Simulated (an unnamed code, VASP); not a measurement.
**PtS2 in two plane-wave programs**

Wanted: the spread between two codes on one cell, functional and k mesh. Of the first pair: The structure shown is the end of the unnamed-code relaxation below.

Method: plane waves, with VASP 6.6.1 beside it; PBE with D3(BJ), in the unnamed code.

## 1. Starting point

The cell holds 3 atoms: 1 Pt and 2 S. Cell: a = 3.541 Å, b = 3.541 Å, c = 28.600 Å, α = 90.0°, β = 90.0°, γ = 120.0°. Vacuum lies along c.

Coordinates:

```cif
data_structure
_symmetry_space_group_name_H-M 'P 1'
_symmetry_Int_Tables_number 1
_cell_length_a 3.5415
_cell_length_b 3.5415
_cell_length_c 28.6000
_cell_angle_alpha 90.000
_cell_angle_beta 90.000
_cell_angle_gamma 120.000
_cell_volume 310.64
loop_
_atom_site_label
_atom_site_type_symbol
_atom_site_fract_x
_atom_site_fract_y
_atom_site_fract_z
_atom_site_occupancy
Pt1 Pt 0.00000 0.00000 0.32168 1
S2 S 0.33333 0.66667 0.36510 1
S3 S 0.66667 0.33333 0.27826 1
```

## 2. The unnamed code: relaxation, PBE with D3(BJ)

The unnamed code runs on its PAW soft_1 files.

This run makes the geometry at which the two programs are then compared.

The input, input.yaml:

```yaml
crystal:
  lattice:
    - [3.5413300744, 0.0, 0.0]
    - [-1.7706650372, 3.0668818076, 0.0]
    - [0.0, 0.0, 28.5999712]
  atoms:
    - { symbol: Pt, position: [0.0, 0.0, 0.3216786456] }
    - { symbol: S, position: [0.3333333333, 0.6666666667, 0.3651004998] }
    - { symbol: S, position: [0.6666666667, 0.3333333333, 0.2782567914] }
  periodic: [true, true, false]
kpoints:
  mp_grid: { grid: [9, 9, 1] }
hamiltonian:
  xc: pbe
  dispersion: d3bj
  pseudopotentials: { kind: paw, paw: { folder: soft_1 } }
scf:
  occupations: { method: fixed }
output:
  forces: true
  stress: true
  eigenvalues: true
relax:
  adjacent_minimum: "off"
  f_tol: 0.001
  max_steps: 60
  cell: { stress_2d_tol: 0.002 }
```

Command:

```sh
$ dft run input.yaml --threads 8 --pin off --max-ram 20480MiB --backend cpu --events-out ev --progress --plain --runs-dir out
```

Numbers of over 12 decimals in the logs are rounded to 6 here.

The log of the run:

```text
Engine: dft, aarch64-unknown-linux-gnu
Pseudopotentials: kind: paw
Pseudopotential: Pt, paw, valence charge 18, recommended cutoff 420 eV (normal), soft_1/Pt.paw
Pseudopotential: S, paw, valence charge 6, recommended cutoff 420 eV (normal), soft_1/S.paw
Functional definition: PBE
  parameter kappa = 0.804
  parameter beta = 0.066725
  exchange = pbe_x(kappa = kappa, mu = beta*pi^2/3)
  correlation = pbe_c(beta = beta)
Crystal: 3 atoms, lattice volume = 310.620 Å³
Basis set: ecut = 420 eV, 5993 PW (Γ), exchange–correlation on 48×48×384 points (8 copies of the dense FFT grid, shifted against one another)
Bands: 19, of which v1, the nominal top of the filled ones, is band 15 counted from 1 (14 counted from 0)
Symmetry: 12 space group operations
Space group: P-3m1 (ITA 164), of the structure as read, at distance tolerance 6.8e-5 Å
k-points: 12 of 81
Non-local potential: Pt, projectors of the file, l = 0: 3, l = 1: 2, l = 2: 2, l = 3: 1
Non-local potential: S, projectors of the file, l = 0: 2, l = 1: 2, l = 2: 1
PAW form: soft (Blöchl's): semilocal exchange-correlation on the pseudo side does not see the compensation charge
PAW one-centre angular grid: Pt, 590 points (default); XC on 64 Gauss nodes
PAW one-centre angular grid: S, 110 points (default); XC on 64 Gauss nodes
Initial density: superposition of atomic densities (neutral atoms: chi_scale 0, normalization atom)
Initial wavefunctions: pseudopotential atomic-orbital guess
Functional: x = pbe(κ = 0.804, μ = 0.219515), c = pbe(β = 0.066725)
SCF iter   1: F=—  HF=-14332.096173 eV  |F-HF|=—  |Δ(HF+E_count)|=         —  Δρ=4.31e-2  dr2=7.02e0  ethr=3.10e-3  ⟨swp⟩=7.8  Hψ=1474  notcnv=0  defer=23
preconditioner: auto → none  [insulator: Δε(μ)=1.784 eV  Ē_g=9.248 eV  n_scr=16 (ndim 8)  ℏωp=9.9 eV  f_vac=0.778  ε∞_Penn≈2.1]
SCF iter   2: F=—  HF=-14333.225779 eV  |F-HF|=—  |Δ(HF+E_count)|=    1.13e0  Δρ=4.34e-2  dr2=1.20e1  ethr=3.10e-3  ⟨swp⟩=5.5  Hψ=882  notcnv=0  defer=24
SCF iter   3: F=—  HF=-14330.867702 eV  |F-HF|=—  |Δ(HF+E_count)|=    2.36e0  Δρ=1.24e-2  dr2=5.61e-1  ethr=3.10e-3  ⟨swp⟩=4.8  Hψ=769  notcnv=0  defer=24
SCF iter   4: F=—  HF=-14330.771116 eV  |F-HF|=—  |Δ(HF+E_count)|=   9.66e-2  Δρ=3.07e-3  dr2=3.30e-2  ethr=1.87e-3  ⟨swp⟩=3.5  Hψ=515  notcnv=0  defer=24
SCF iter   5: F=—  HF=-14330.765234 eV  |F-HF|=—  |Δ(HF+E_count)|=   5.88e-3  Δρ=7.76e-4  dr2=2.86e-3  ethr=1.10e-4  ⟨swp⟩=3.8  Hψ=533  notcnv=0  defer=24
SCF iter   6: F=—  HF=-14330.764647 eV  |F-HF|=—  |Δ(HF+E_count)|=   5.87e-4  Δρ=2.02e-4  dr2=3.87e-4  ethr=9.53e-6  ⟨swp⟩=4.2  Hψ=561  notcnv=0  defer=24
SCF iter   7: F=—  HF=-14330.764567 eV  |F-HF|=—  |Δ(HF+E_count)|=   7.97e-5  Δρ=3.50e-5  dr2=5.63e-6  ethr=1.29e-6  ⟨swp⟩=3.2  Hψ=429  notcnv=0  defer=24
SCF iter   8: F=—  HF=-14330.764664 eV  |F-HF|=—  |Δ(HF+E_count)|=   9.73e-5  Δρ=7.02e-6  dr2=2.35e-7  ethr=1.88e-8  ⟨swp⟩=4.1  Hψ=570  notcnv=0  defer=24
iter 9 did not close the SCF: its close was put off until two iterations running show no level that it waits for move by more than its bar (scf_convergence_deferred on its scf_iter line)
SCF iter   9: F=-14330.764664 eV  HF=-14330.764664 eV  |F-HF|=3.55e-9  |Δ(HF+E_count)|=   3.09e-8  Δρ=1.86e-6  dr2=7.47e-9  ethr=3.33e-10  ⟨swp⟩=21.9  Hψ=2415  notcnv=0
iter 10 did not close the SCF: its close was put off until two iterations running show no level that it waits for move by more than its bar (scf_convergence_deferred on its scf_iter line)
SCF iter  10: F=-14330.764664 eV  HF=-14330.764664 eV  |F-HF|=1.04e-10  |Δ(HF+E_count)|=  3.60e-10  Δρ=3.00e-7  dr2=1.84e-10  ethr=2.49e-11  ⟨swp⟩=3.0  Hψ=884  notcnv=0
SCF iter  11: F=-14330.764664 eV  HF=-14330.764664 eV  |F-HF|=1.64e-11  |Δ(HF+E_count)|=  4.73e-11  Δρ=7.38e-8  dr2=1.14e-11  ethr=1.00e-12  ⟨swp⟩=2.1  Hψ=791  notcnv=0
SCF 1 converged in 11 iterations: F = -14330.764664 eV  dr2 = 1.14e-11
  greatest PAW one-centre occupation: 1.000 electrons in one spin orbital (limit 2), on the Pt atom at site 0 (counted from 0), in its partial waves of l = 0
relax step   1: F+E_penalty+E_count = -14330.76466408 eV  Δ(F+E_penalty+E_count) = +0.000e0 eV  max|allowed force component| = 6.373e-4 eV/Å  Δτ_max = 0.0000 Å  P = +0.007 N/m  Ω = 310.620 Å³  fix = [c, alpha, beta]  reactions: c +0.000 N/m  (11 SCF iters, dr2 threshold 1.00e-7 eV, accepted)
[...]
relax step   2: F+E_penalty+E_count = -14330.76466304 eV  Δ(F+E_penalty+E_count) = +1.039e-6 eV  max|allowed force component| = 4.772e-6 eV/Å  Δτ_max = 0.0000 Å  P = +0.001 N/m  Ω = 310.645 Å³  energy of the carried Pulay correction = -1.222e-6 eV  fix = [c, alpha, beta]  reactions: c +0.000 N/m  (5 SCF iters, dr2 threshold 7.71e-11 eV, accepted)
[...]
relax step   3: F+E_penalty+E_count = -14330.76466545 eV  Δ(F+E_penalty+E_count) = -2.410e-6 eV  max|allowed force component| = 5.928e-6 eV/Å  Δτ_max = 0.0000 Å  P = +0.001 N/m  Ω = 310.645 Å³  fix = [c, alpha, beta]  reactions: c +0.000 N/m  stress off target by 5.40e-4 N/m on what of the cell is left free  SCF on the basis re-selected at this cell (its energy is not comparable with the rows above)  (10 SCF iters)
basis re-selected at this cell: Δ(F+E_penalty+E_count) = -2.410e-6 eV, ΔP = -0.000 N/m vs the last step (what re-selecting the basis moved, of the pressure what is left beyond the Pulay correction that the steps carried, after the strain that the cell walked since its last selection, with what the two solves' SCF thresholds leave and, on support functions, any second-order correction that the steps lacked; it is no m [...]
SCF converged after 10 iterations
Free energy (F): -14330.764665 eV
Harris-Foulkes:  -14330.764665 eV  (|F-HF|=4.00e-11)
Internal energy: -14330.764665 eV  (E = F + TS)
E sigma→0 (E₀):  -14330.764665 eV
Fermi energy:    -6.378656 eV
--- Per-component energies (eV) ---
  E_band       = -807.750947
  E_kinetic    = 805.345346
  E_local      = -47977.436449  (includes V_loc(G=0)·N_el)
  E_nonlocal   = 271.799649
  E_hartree    = 23432.294687
  E_xc         = -409.289053
  E_vxc        = -435.666445  (∫ρ·V_xc dr)
  E_paw        = -10700.379682  (= ΣΔE_a)
  E_vpaw       = -336.383533  (= ΣTr[D̂ρ^β])
  E_aug_tail   = 0.001112  (compensation charges beyond the density's cutoff)
  E_ewald      = 20247.727194
  E_disp       = -0.827471  (pairwise vdW)
  E_smearing   = -0.000000  (= −TS)
  E_closure    = -0.000000  (closes the sum)
  Σ components = -14330.764665   (vs F -14330.764665, Δ=0.00e0)
--- Forces (eV/Å), atoms counted from 1 ---
  atom   1  Pt    -0.00000000    -0.00000000     0.00000000
  atom   2  S      0.00000000     0.00000000    -0.00000593
  atom   3  S     -0.00000000    -0.00000000     0.00000593
  max |Σ_I F_I| component: 1.05e-30 eV/Å
--- 2D stress c σ (N/m, compression-positive) ---
        0.000540      -0.000000      -0.000000
       -0.000000       0.000540       0.000000
       -0.000000       0.000000       0.000000
  P = ½ c Tr σ = 0.0005 N/m
--- Band table (eV; the first three rows and the last of 12) ---
  k-point 0: bands = [... 11 lower, -7.1700, -7.0568, -6.5869, -6.5869, -3.1022, -3.1022, -0.9146, -0.5564]
  k-point 1: bands = [... 11 lower, -7.7423, -6.8323, -6.5225, -6.3787, -3.7847, -3.2940, -0.5679, -0.2818]
  k-point 2: bands = [... 11 lower, -8.3026, -6.6397, -6.6142, -6.4605, -4.5428, -3.5281, 0.0385, 0.2281]
  k-point 11: bands = [... 11 lower, -8.8099, -8.6453, -7.0429, -7.0429, -4.1716, -4.1716, 0.5255, 2.6104]
--- Relaxed structure (2 steps of the walk, 2 accepted, 1 SCFs on fresh bases) ---
  F+E_penalty+E_count = -14330.76466545 eV   max|allowed force component| = 5.928e-6 eV/Å   (the final SCF, on the basis selected at the relaxed cell)
  cell:  # Å, volume = 310.6445 Å³
    - [3.541471, 0.0, 0]
    - [-1.770736, 3.067004, 0]
    - [0, 0, 28.5999712]
  atoms:
    - { symbol: Pt, position: [0, 0, 0.3216786456] }
    - { symbol: S, position: [0.333333, 0.666667, 0.365099] }
    - { symbol: S, position: [0.666667, 0.333333, 0.278258] }
```

The job ended after 3.1 s (8 threads of Arm Neoverse V1, shared host; peak memory 0.68 GiB).

## 3. VASP: single point, PBE with D3(BJ), relaxed cell, pair 1

The same cell, functional and mesh now go to VASP, with its own data sets.

Lines of VASP's logs that name or quote its potential files are left out.

The input, INCAR:

```
SYSTEM = PtS2
PREC = Accurate
ENCUT = 400
EDIFF = 1E-06
NELM = 120
ISMEAR = 0
SIGMA = 0.01
LREAL = .FALSE.
ALGO = Normal
GGA = PE
IVDW = 12
NBANDS = 17
LASPH = .TRUE.
LORBIT = 11
LWAVE = .FALSE.
LCHARG = .FALSE.
ISIF = 2
LDIPOL = .TRUE.
IDIPOL = 3
DIPOL = 0.5 0.5 0.322
LVHAR = .TRUE.
GGA_COMPAT = .FALSE.
EFERMI = MIDGAP
NELMDL = -8
KPAR = 2
```

The input, POSCAR:

```
PtS2
1.0
    3.5414714753      0.0000000000      0.0000000000
   -1.7707357377      3.0670042644      0.0000000000
    0.0000000000      0.0000000000     28.5999712000
Pt S
1 2
Direct
    0.0000000000      0.0000000000      0.3216786456
    0.3333333333      0.6666666667      0.3650994593
    0.6666666667      0.3333333333      0.2782578319
```

The input, KPOINTS:

```
Automatic mesh
0
Gamma
9 9 1
0 0 0
```

The projector-augmented-wave data sets are Pt and S (PBE family, release 64).

Command:

```sh
$ mpirun -np 2 vasp_std
```

The log of the run:

```text
[banner, memory and clock lines left out]
running    2 mpi-ranks, on    1 nodes
 distrk:  each k-point on    1 cores,    2 groups
 distr:  one band on    1 cores,    1 groups

 POSCAR found type information on POSCAR PtS
 POSCAR found :  2 types and       3 ions
 LDA part: xc-table for (Slater+PW92), standard interpolation
 POSCAR, INCAR and KPOINTS ok, starting setup
 FFT: planning ... GRIDC
 FFT: planning ... GRID_SOFT
 FFT: planning ... GRID
 WAVECAR not read
 entering main loop
       N       E                     dE             d eps       ncg     rms          rms(c)
DAV:   1     0.166963155757E+03    0.16696E+03   -0.63225E+03   408   0.752E+02
DAV:   2     0.155096689231E+01   -0.16541E+03   -0.15734E+03   676   0.160E+02
DAV:   3    -0.164965243694E+02   -0.18047E+02   -0.17626E+02   504   0.673E+01
DAV:   4    -0.168208919643E+02   -0.32437E+00   -0.32395E+00   598   0.109E+01
DAV:   5    -0.168267473280E+02   -0.58554E-02   -0.58539E-02   598   0.138E+00
DAV:   6    -0.168269736055E+02   -0.22628E-03   -0.22628E-03   622   0.251E-01
DAV:   7    -0.168269775405E+02   -0.39350E-05   -0.39350E-05   582   0.269E-02
DAV:   8    -0.168269777320E+02   -0.19152E-06   -0.19149E-06   493   0.529E-03    0.175E+01
DAV:   9    -0.156961362661E+02    0.11308E+01   -0.75553E+00   483   0.255E+01    0.114E+01
DAV:  10    -0.155193185410E+02    0.17682E+00   -0.20390E+00   464   0.142E+01    0.454E+00
DAV:  11    -0.154569336178E+02    0.62385E-01   -0.14784E-01   525   0.380E+00    0.974E-01
DAV:  12    -0.154517406598E+02    0.51930E-02   -0.33817E-02   515   0.159E+00    0.261E-01
DAV:  13    -0.154519819817E+02   -0.24132E-03   -0.22323E-03   553   0.328E-01    0.294E-01
DAV:  14    -0.154519980857E+02   -0.16104E-04   -0.34338E-05   621   0.457E-02    0.307E-01
DAV:  15    -0.154536446534E+02   -0.16466E-02   -0.43503E-03   505   0.335E-01    0.983E-01
DAV:  16    -0.154580656290E+02   -0.44210E-02   -0.54676E-03   505   0.361E-01    0.193E+00
DAV:  17    -0.154527462682E+02    0.53194E-02   -0.37577E-02   487   0.941E-01    0.682E-01
DAV:  18    -0.154525805762E+02    0.16569E-03   -0.48579E-04   522   0.138E-01    0.514E-01
DAV:  19    -0.154522579897E+02    0.32259E-03   -0.56986E-04   501   0.122E-01    0.199E-01
DAV:  20    -0.154522151678E+02    0.42822E-04   -0.10951E-04   533   0.510E-02    0.770E-02
DAV:  21    -0.154522124384E+02    0.27294E-05   -0.22655E-05   519   0.236E-02    0.148E-02
DAV:  22    -0.154522132544E+02   -0.81591E-06   -0.92018E-07   501   0.571E-03
   1 F= -.16279880E+02 E0= -.16279880E+02  d E =0.000000E+00
```

OUTCAR, selected parts (step 3):

```text
ion  position               nearest neighbor table
   1  0.000  0.000  0.322-   2 2.39   3 2.39   2 2.39   3 2.39   2 2.39   3 2.39
   2  0.333  0.667  0.365-   1 2.39   1 2.39   1 2.39
   3  0.667  0.333  0.278-   1 2.39   1 2.39   1 2.39

  LATTYP: Found a hexagonal cell.
 ALAT       =     3.5414714753
 C/A-ratio  =     8.0757310625

 Subroutine GETGRP returns: Found 12 space group operations
 (whereof  6 operations were pure point group operations)

The static configuration has the point symmetry C_3v.
 The point group associated with its full space group is D_3d.

 Found     12 irreducible k-points:

   k-points           NKPTS =     12   k-points in BZ     NKDIM =     12   number of bands    NBANDS=     17

   dimension x,y,z NGX =    24 NGY =   24 NGZ =  192
   dimension x,y,z NGXF=    48 NGYF=   48 NGZF=  384

   ENCUT  =  400.0 eV  29.40 Ry    5.42 a.u.   5.78  5.78 46.64*2*pi/ulx,y,z

   NELECT =      22.0000    total number of electrons

 k-points in reciprocal lattice and weights: Automatic mesh
   0.00000000  0.00000000  0.00000000       0.012
   0.11111111  0.00000000  0.00000000       0.074
   0.22222222  0.00000000  0.00000000       0.074
   0.33333333  0.00000000  0.00000000       0.074
   0.44444444  0.00000000  0.00000000       0.074
   0.11111111  0.11111111  0.00000000       0.074
   0.22222222  0.11111111  0.00000000       0.148
   0.33333333  0.11111111  0.00000000       0.148
   0.44444444  0.11111111  0.00000000       0.074
   0.22222222  0.22222222  0.00000000       0.074
   0.33333333  0.22222222  0.00000000       0.148
   0.33333333  0.33333333  0.00000000       0.025

 dipolmoment           0.000000      0.000000      0.000005 electrons x Angstroem

 average (electrostatic) potential at core
       1 -78.3738       2 -95.3648       3 -95.3648

 E-fermi :  -3.2910

 k-point     1 :       0.0000    0.0000    0.0000
  band No.  band energies     occupation
    ...
      7      -7.0544      2.00000
      8      -5.0116      2.00000
      9      -4.8847      2.00000
     10      -4.4142      2.00000
     11      -4.4142      2.00000
     12      -0.9370      0.00000
     13      -0.9370      0.00000
     14       1.2435      0.00000
     15       1.6106      0.00000
     16       2.0507      0.00000
    ...

 k-point     2 :       0.1111    0.0000    0.0000
  band No.  band energies     occupation
    ...
      7      -7.1730      2.00000
      8      -5.5777      2.00000
      9      -4.6616      2.00000
     10      -4.3499      2.00000
     11      -4.2106      2.00000
     12      -1.6183      0.00000
     13      -1.1286      0.00000
     14       1.5847      0.00000
     15       1.8666      0.00000
     16       2.3387      0.00000
    ...

 k-point     3 :       0.2222    0.0000    0.0000
  band No.  band energies     occupation
    ...
      7      -7.3321      2.00000
      8      -6.1347      2.00000
      9      -4.4753      2.00000
     10      -4.4418      2.00000
     11      -4.2932      2.00000
     12      -2.3714      0.00000
     13      -1.3626      0.00000
     14       2.2018      0.00000
     15       2.3771      0.00000
     16       2.6285      0.00000
    ...

 Edisp (eV)   -0.82767

  Total      -0.17589    -0.17589    -0.11699     0.00000    -0.00000    -0.00000
  in kB      -0.90719    -0.90719    -0.60341     0.00000    -0.00000    -0.00000
  external pressure =       -0.81 kB  Pullay stress =        0.00 kB

  energy-cutoff  :      400.00
  volume of cell :      310.64
      direct lattice vectors                 reciprocal lattice vectors
     3.541471475  0.000000000  0.000000000     0.282368503  0.163025531  0.000000000
    -1.770735738  3.067004264  0.000000000     0.000000000  0.326051063  0.000000000
     0.000000000  0.000000000 28.599971200     0.000000000  0.000000000  0.034965070

 POSITION                                       TOTAL-FORCE (eV/Angst)
 -----------------------------------------------------------------------------------
      0.00000      0.00000      9.20000         0.000000     -0.000000     -0.000000
     -0.00000      2.04467     10.44183        -0.000000      0.000000     -0.039031
      1.77074      1.02233      7.95817         0.000000     -0.000000      0.039031
 -----------------------------------------------------------------------------------
    total drift:                                0.000000      0.000000      0.000056

  FREE ENERGIE OF THE ION-ELECTRON SYSTEM (eV)
  ---------------------------------------------------
  free  energy   TOTEN  =       -16.2798804616 eV

  energy  without entropy=      -16.2798804616  energy(sigma->0) =      -16.27988046

 vacuum level on the upper side and lower side of the slab         2.155         2.155

 total charge
# of ion       s       p       d       tot
------------------------------------------
    1        0.693   0.780   7.967   9.441
    2        1.359   2.279   0.000   3.638
    3        1.359   2.279   0.000   3.638
--------------------------------------------------
tot          3.411   5.338   7.967  16.716

[... 3 further parts left out ...]
```

The gap is read on the k-mesh alone, so it is an upper bound where the band edges lie off the mesh.

## 4. Differences

Known differences besides the potentials themselves: fixed occupations in the unnamed code, narrow Gaussian smearing in VASP; the unnamed code cuts the interaction across the vacuum, VASP repeats the sheet with a dipole correction (LDIPOL); the data sets hold 30 valence electrons in the unnamed code (on its PAW soft_1 files) and 22 in VASP; the cutoff is 420 eV in the unnamed code and 400 eV in VASP. Total energies have different zeros and are not compared.

The two programs side by side:

| quantity | unnamed code | VASP | difference |
| --- | --- | --- | --- |
| gap on the k mesh (eV) | 1.836 | 1.839 | -0.003 |

The largest component of a force difference here is 39 meV/Å. A gap on the mesh is an upper bound, since the band edges may lie between its points; neither run holds spin-orbit coupling, which can move the band edges of a compound of Pt. Where the cell holds vacuum, a pressure given here is an average over it and none of the material.

## 5. Other set-ups

Further runs change the set-up of one program: the unnamed code's method, potentials or start, or VASP's data sets, cutoff or form of LDA. The table gives the unnamed code less VASP for each quantity, since a change that brings one quantity closer may part another.

| run | r.m.s. force difference (meV/Å) | gap on the k mesh (eV) |
| --- | --- | --- |
| as above | 18 | -0.0034 |
| VASP with the data sets Pt_sv_GW and S and a cutoff of 430 eV | 5.6 | -0.0056 |

## 6. The unnamed code: relaxation, PBE with D3(BJ)

The two programs are compared at the cell with which this relaxation starts, whose forces are those of its first step.

The structure compared here is the start of the unnamed-code relaxation; VASP solves that cell, so the two are compared at the walk's first step.

input.yaml, the sections that differ from step 2:

```yaml
crystal:
  lattice:
    - [3.54, 0.0, 0.0]
    - [-1.77, 3.06573, 0.0]
    - [0.0, 0.0, 18.4]
  atoms:
    - { symbol: Pt, position: [0.0, 0.0, 0.5] }
    - { symbol: S, position: [0.333333, 0.666667, 0.565217] }
    - { symbol: S, position: [0.666667, 0.333333, 0.434783] }
  periodic: [true, true, false]
scf:
  occupations: { method: gaussian, width: 0.02 }
relax:
  adjacent_minimum: "off"
  f_tol: 0.004
  max_steps: 80
  cell: { stress_2d_tol: 0.01 }
# kpoints, hamiltonian, output: as in step 2
```

Command:

```sh
$ dft run input.yaml --threads 8 --pin off --max-ram 20480MiB --backend cpu --events-out ev --progress --plain --runs-dir out
```

The log of the run:

```text
[...]
--- Band table (eV; the first three rows and the last of 12) ---
[...]
--- Relaxed structure (4 steps of the walk, 4 accepted, 1 SCFs on fresh bases) ---
[...]
cell:  # Å, volume = 310.6197 Å³
    - [3.541330, 0, 0]
    - [-1.770665, 3.066882, 0]
    - [0, 0, 28.5999712]
  atoms:
    - { symbol: Pt, position: [0, 0, 0.321679] }
    - { symbol: S, position: [0.333333, 0.666667, 0.365100] }
    - { symbol: S, position: [0.666667, 0.333333, 0.278257] }
[key lines of the parts left out:]
SCF converged after 8 iterations
Free energy (F): -14330.764664 eV
Fermi energy:    -5.460601 eV
P = ½ c Tr σ = 0.0069 N/m
```

Run time: 4.7 s. Hardware: 8 threads of Arm Neoverse V1, shared host; peak memory 0.69 GiB.

(Continued in part 2 of 2.)

[Lines on the potential files, build, host, timing and source positions are cut from VASP's logs without a mark.]

[Logs are printed without paths, hosts, clocks, repeated set-up lines and the standing remarks that a program may print on its own settings, such as how far it seeks lower states.]

[Hosts, paths, dates, database ids (printed as entryN), source tags and the programs' standing remarks are cut or masked in the printed files.]

[VASP runs that did not converge can be left out without a line of their own.]
